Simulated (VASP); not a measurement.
# Band gap of Cs2AgBiBr6 at several levels of theory, part 4 of 4

How does the band gap of Cs2AgBiBr6 depend on the functional? The starting structure is a cell with measured lattice constants from the literature and the atomic positions of a computed structure of the Materials Project. The atoms were first relaxed with LDA in that cell, in a run that isn't shown, and the relaxed structure is the one below. Meshes and data sets differ where the inputs say so.

VASP 6.6.1.

Results so far: LDA 1.065 eV; PBE 1.213 eV; r2SCAN 1.574 eV; LDA+U (Ag d 5 eV) 1.454 eV; r2SCAN+U (Ag d 2.5 eV) 1.810 eV; LDA + spin-orbit coupling 0.917 eV; r2SCAN + spin-orbit coupling 1.367 eV.

## Step 10: Bands with TB-mBJ + spin-orbit coupling

Level of this step: TB-mBJ, spin-orbit coupling; plane waves and PAW (Bi_d, Cs_sv, Ag, Br) (VASP).

INCAR

```
SYSTEM = Cs2AgBiBr6
PREC = Accurate
ENCUT = 350
EDIFF = 1E-06
NELM = 150
ISMEAR = 0
SIGMA = 0.03
LREAL = .FALSE.
ALGO = Normal
METAGGA = MBJ
LASPH = .TRUE.
LNONCOLLINEAR = .TRUE.
MAGMOM = 0 0 0 0 0 0 0 0 0 0 0 0 0 0 0 0 0 0 0 0 0 0 0 0 0 0 0 0 0 0
NBANDS = 106
GGA_COMPAT = .FALSE.
LSORBIT = .TRUE.
LMAXMIX = 4
LORBIT = 11
LWAVE = .FALSE.
LCHARG = .FALSE.
KPAR = 8
NCORE = 2
```

POSCAR

```
Cs2AgBiBr6
1.0
    0.0000000000      5.6333000000      5.6333000000
    5.6333000000      0.0000000000      5.6333000000
    5.6333000000      5.6333000000      0.0000000000
Bi Cs Ag Br
1 2 1 6
Direct
    0.0000000000      0.0000000000      0.0000000000
    0.2500000000      0.2500000000      0.2500000000
    0.7500000000      0.7500000000      0.7500000000
    0.5000000000      0.5000000000      0.5000000000
    0.7461344694      0.7461344694      0.2538655306
    0.7461344694      0.2538655306      0.7461344694
    0.2538655306      0.7461344694      0.2538655306
    0.2538655306      0.7461344694      0.7461344694
    0.2538655306      0.2538655306      0.7461344694
    0.7461344694      0.2538655306      0.2538655306
```

KPOINTS

```
Automatic mesh
0
Gamma
4 4 4
0 0 0
```

KPOINTS_OPT

```
Line mode
8
Line-mode
Reciprocal
  0.00000000   0.00000000   0.00000000 GAMMA
  0.50000000   0.00000000   0.50000000 X

  0.50000000   0.00000000   0.50000000 X
  0.50000000   0.25000000   0.75000000 W

  0.50000000   0.25000000   0.75000000 W
  0.37500000   0.37500000   0.75000000 K

  0.37500000   0.37500000   0.75000000 K
  0.00000000   0.00000000   0.00000000 GAMMA

  0.00000000   0.00000000   0.00000000 GAMMA
  0.50000000   0.50000000   0.50000000 L

  0.50000000   0.50000000   0.50000000 L
  0.62500000   0.25000000   0.62500000 U

  0.62500000   0.25000000   0.62500000 U
  0.50000000   0.25000000   0.75000000 W

  0.50000000   0.25000000   0.75000000 W
  0.50000000   0.50000000   0.50000000 L

  0.50000000   0.50000000   0.50000000 L
  0.37500000   0.37500000   0.75000000 K

  0.62500000   0.25000000   0.62500000 U
  0.50000000   0.00000000   0.50000000 X
```

PAW data sets: Bi_d, Cs_sv, Ag and Br (PBE family, release 64).

On the command line:

```
$ mpirun -np 16 vasp_ncl
```

What it wrote:

```text
[... set-up lines as in an earlier step ...]
 entering main loop
       N       E                     dE             d eps       ncg     rms          rms(c)
DAV:   1     0.363257433240E+04    0.36326E+04   -0.30079E+04  1792   0.106E+03
DAV:   2     0.305844657637E+04   -0.57413E+03   -0.55570E+03  2080   0.265E+02
DAV:   3     0.299148579180E+04   -0.66961E+02   -0.66315E+02  2024   0.113E+02
DAV:   4     0.298903202348E+04   -0.24538E+01   -0.24447E+01  2064   0.268E+01
[...]
DAV:   8     0.298781458033E+04    0.54393E+00   -0.64488E-01  1876   0.484E+00    0.263E+01
DAV:   9     0.299107102055E+04    0.32564E+01   -0.90164E+00  1868   0.256E+01    0.240E+01
DAV:  10     0.299131622175E+04    0.24520E+00   -0.21009E+00  1936   0.539E+00    0.238E+01
[... 130 further cycles ...]
DAV: 141     0.299046189987E+04   -0.77805E+01   -0.22761E+01  1704   0.223E+01    0.196E+02
DAV: 142     0.299473364808E+04    0.42717E+01   -0.53202E+00  1914   0.101E+01    0.130E+02
DAV: 143     0.299700989949E+04    0.22763E+01   -0.52248E+00  1704   0.104E+01    0.761E+01
[...]
DAV: 150     0.298177330583E+04   -0.17001E+02   -0.27501E+01  1704   0.270E+01
 [... a notice as in an earlier step ...]

   1 F= 0.29817733E+04 E0= 0.29817733E+04  d E =-.244555E-15  mag=     0.0000    -0.0000     0.0000
 Start KPOINTS_OPT (optional k-point list driver)
k-point batch [1-8\80]
       N       E                     dE             ncg
DAV:   1     0.372246860307E+04   -0.72508E+03     1832
DAV:   2    -0.302797511803E+04   -0.67504E+04     2536
DAV:   3    -0.390776016091E+04   -0.87979E+03     1960
DAV:   4    -0.395955517958E+04   -0.51795E+02     2648
[...]
DAV:  10    -0.396247610895E+04   -0.62844E-04     1944
DAV:  11    -0.396247611299E+04   -0.40354E-05     1716
DAV:  12    -0.396247611314E+04   -0.14667E-06     1272
[...]
k-point batch [73-80\80]
       N       E                     dE             ncg
DAV:   1     0.371690559748E+04   -0.62085E+04     1816
DAV:   2    -0.304474141163E+04   -0.67616E+04     2496
DAV:   3    -0.391505690233E+04   -0.87032E+03     1976
DAV:   4    -0.396703196166E+04   -0.51975E+02     2608
[...]
DAV:  10    -0.397037650051E+04   -0.95468E-04     2036
DAV:  11    -0.397037650799E+04   -0.74879E-05     1656
DAV:  12    -0.397037650813E+04   -0.13845E-06     1288
```

Run time: 21 min. Hardware: 16 MPI ranks of Intel Xeon 6975P-C (Granite Rapids), shared host; peak memory 13 GiB.

OUTCAR, selected parts (step 10):

```text
  Total       91.3021052     91.3021052     91.3021052     -0.0000000      0.0000000     -0.0000000
  in kB      409.1407510    409.1407510    409.1407510     -0.0000000      0.0000000     -0.0000000
  external PRESSURE =     409.1407510 kB  Pullay stress =       0.0000000 kB

 POSITION                                       TOTAL-FORCE (eV/Angst)
 -----------------------------------------------------------------------------------
      0.00000      0.00000      0.00000         0.000000      0.000000     -0.000000
      2.81665      2.81665      2.81665         0.000000      0.000000      0.000000
      8.44995      8.44995      8.44995        -0.000000      0.000000     -0.000000
      5.63330      5.63330      5.63330        -0.000000      0.000000     -0.000000
      5.63330      5.63330      8.40640         0.000000      0.000000     32.615446
      5.63330      8.40640      5.63330         0.000000     32.615446      0.000000
      5.63330      2.86020      5.63330         0.000000    -32.615446      0.000000
      8.40640      5.63330      5.63330        32.615446      0.000000      0.000000
      5.63330      5.63330      2.86020         0.000000      0.000000    -32.615446
      2.86020      5.63330      5.63330       -32.615446      0.000000      0.000000
 -----------------------------------------------------------------------------------
    total drift:                               -0.000000     -0.000000     -0.000000

  FREE ENERGIE OF THE ION-ELECTRON SYSTEM (eV)
  ---------------------------------------------------
  free  energy   TOTEN  =      2981.7733058293 eV

  energy  without entropy=     2981.7733058293  energy(sigma->0) =     2981.77330583

 magnetization (x)
# of ion       s       p       d       tot
------------------------------------------
    1       -0.000  -0.000  -0.000  -0.000
    2        0.000   0.000  -0.000  -0.000
    3       -0.000   0.000  -0.000  -0.000
    4        0.000   0.000  -0.000  -0.000
    5        0.000   0.000   0.000   0.000
    6        0.000   0.000   0.000   0.000
    7        0.000   0.000   0.000   0.000
    8        0.000   0.000   0.000   0.000
    9       -0.000   0.000  -0.000   0.000
   10        0.000  -0.000   0.000  -0.000
--------------------------------------------------
tot          0.000   0.000   0.000   0.000

 magnetization (y)
# of ion       s       p       d       tot
------------------------------------------
    1       -0.000   0.000   0.000  -0.000
    2       -0.000   0.000   0.000   0.000
    3       -0.000   0.000   0.000   0.000
    4        0.000   0.000   0.000   0.000
    5        0.000  -0.000   0.000   0.000
    6        0.000   0.000   0.000   0.000
    7        0.000  -0.000   0.000  -0.000
    8        0.000   0.000  -0.000   0.000
    9        0.000  -0.000   0.000  -0.000
   10        0.000  -0.000  -0.000   0.000
--------------------------------------------------
tot          0.000  -0.000  -0.000   0.000

 magnetization (z)
# of ion       s       p       d       tot
------------------------------------------
    1        0.000  -0.000   0.000   0.000
    2        0.000  -0.000   0.000   0.000
    3       -0.000  -0.000  -0.000  -0.000
    4       -0.000  -0.000  -0.000  -0.000
    5        0.000  -0.000   0.000  -0.000
    6        0.000   0.000   0.000   0.000
    7        0.000   0.000   0.000   0.000
    8        0.000   0.000   0.000   0.000
    9        0.000  -0.000   0.000  -0.000
   10       -0.000   0.000   0.000  -0.000
--------------------------------------------------
tot          0.000   0.000   0.000   0.000

[... 2 parts as in an earlier step ...]

[... 1 further part left out ...]
[key lines of the parts left out:]
E-fermi :   4.5517
```

The log as kept lacks single lines of electronic cycles.

The electronic loop didn't reach EDIFF within its 150 cycles (NELM).

## Step 11: All runs side by side

```csv
level,ended,gap (eV),least direct gap (eV),mesh,core minutes
LDA,converged,1.065,2.154,4×4×4,16.5
PBE,converged,1.213,2.283,4×4×4,18.9
r2SCAN,converged,1.574,2.648,4×4×4,37.1
TB-mBJ,not converged,-,-,4×4×4,141.0
LDA+U (Ag d 5 eV),converged,1.454,2.41,4×4×4,14.1
r2SCAN+U (Ag d 2.5 eV),converged,1.81,2.838,4×4×4,36.0
LDA + spin-orbit coupling,converged,0.917,1.643,4×4×4,53.9
r2SCAN + spin-orbit coupling,converged,1.367,1.99,4×4×4,183.0
TB-mBJ + spin-orbit coupling,not converged,-,-,4×4×4,341.0
```

Core minutes are wall time times ranks of the run shown, on a shared host.

## Step 12: Results

| Property | Result |
| --- | --- |
| gap, LDA | 1.065 eV |
| gap, PBE | 1.213 eV |
| gap, r2SCAN | 1.574 eV |
| gap, LDA+U (Ag d 5 eV) | 1.454 eV |
| gap, r2SCAN+U (Ag d 2.5 eV) | 1.810 eV |
| gap, LDA + spin-orbit coupling | 0.917 eV |
| gap, r2SCAN + spin-orbit coupling | 1.367 eV |

Without spin-orbit coupling the gap of Cs2AgBiBr6 runs from 1.065 eV (LDA) to 1.810 eV (r2SCAN+U (Ag d 2.5 eV)). Spin-orbit coupling changes the LDA gap by -0.148 eV. Spin-orbit coupling changes the r2SCAN gap by -0.207 eV. These are gaps between Kohn-Sham or generalised Kohn-Sham levels of a static lattice, without excitons or temperature. No result to use came from TB-mBJ and TB-mBJ + spin-orbit coupling. Further runs on this material are not shown.

## Mending the failed run

The band run in step 10 didn't reach self-consistency in the 150 steps that NELM allowed. Late in its longest cycle it stood at:

```text
DAV: 148     0.298708497489E+04    0.42433E+01   -0.16537E+02  1696   0.663E+01    0.260E+02
DAV: 149     0.299877412184E+04    0.11689E+02   -0.47578E+01  1696   0.308E+01    0.186E+02
DAV: 150     0.298177330583E+04   -0.17001E+02   -0.27501E+01  1704   0.270E+01
```

VASP says so:

```text
 -----------------------------------------------------------------------------
|                                                                             |
|           W    W    AA    RRRRR   N    N  II  N    N   GGGG   !!!           |
|           W    W   A  A   R    R  NN   N  II  NN   N  G    G  !!!           |
|           W    W  A    A  R    R  N N  N  II  N N  N  G       !!!           |
|           W WW W  AAAAAA  RRRRR   N  N N  II  N  N N  G  GGG   !            |
|           WW  WW  A    A  R   R   N   NN  II  N   NN  G    G                |
|           W    W  A    A  R    R  N    N  II  N    N   GGGG   !!!           |
|                                                                             |
|     The electronic self-consistency was not achieved in the given           |
|     number of steps (NELM). The forces and other quantities evaluated       |
|     might not be reliable so examine the results carefully. If you find     |
|     spurious results, we suggest increasing NELM, if you were close to      |
|     convergence or switching to a different ALGO or adjusting the           |
|     density mixing parameters otherwise.                                    |
|                                                                             |
 -----------------------------------------------------------------------------
```

The first run and the new tries:

| run | outcome | wall time |
| --- | --- | --- |
| first run | not converged after 150 cycles | 21 min |
| the same settings | not converged after 150 cycles | 20 min |
| gentler mixing of the density and more electronic steps | not converged after 500 cycles | 70 min |
| the data sets Bi_d_GW + Cs_sv_GW + Ag_sv_GW + Br_GW at 520 eV and more electronic steps | not converged after 300 cycles | 74 min |
| the data sets Bi_sv_GW + Cs_sv_GW + Ag_sv_GW + Br_sv_GW at 520 eV and more electronic steps | converged after 104 cycles | 3 h |

The first run was on 16 MPI ranks of Intel Xeon 6975P-C (Granite Rapids), shared host. The new runs used another build of VASP 6.6.1, on 32 MPI ranks of AMD EPYC (Zen 3) in a virtual machine, shared host. The input that converged differs from the first in these lines:

```diff
-ENCUT = 350
+ENCUT = 520
-NELM = 150
+NELM = 300
-NBANDS = 106
```

Started by `mpirun -np 32 vasp_ncl`, its self-consistent cycle, ahead of the band path, ends with:

```text
DAV: 102     0.299192842929E+04   -0.87292E-05   -0.11643E-07  2856   0.260E-02    0.423E-03
DAV: 103     0.299192842545E+04   -0.38416E-05   -0.11232E-07  2856   0.242E-02    0.500E-03
DAV: 104     0.299192842445E+04   -0.99855E-06   -0.10857E-07  2856   0.252E-02
   1 F= 0.29919284E+04 E0= 0.29919284E+04  d E =0.000000E+00  mag=    -0.0000    -0.0000     0.0000
```

Among its results: gap 1.856 eV. The run that converged has the data sets Bi_sv_GW, Cs_sv_GW, Ag_sv_GW and Br_sv_GW in place of Bi_d, Cs_sv, Ag and Br. Gentler mixing on the first data sets didn't help. The new run's energies have another zero than those of runs on the first data sets. A cycle that is hard to converge can have several self-consistent states close together, and this doesn't show that it found the lowest.

[Lines on the potential files, build, host, timing and source positions are cut from VASP's logs without a mark.]

[Logs are printed without paths, hosts, clocks, repeated set-up lines and the standing remarks that a program may print on its own settings, such as how far it seeks lower states.]

[Hosts, paths, dates, database ids (printed as entryN), source tags and the programs' standing remarks are cut or masked in the printed files.]
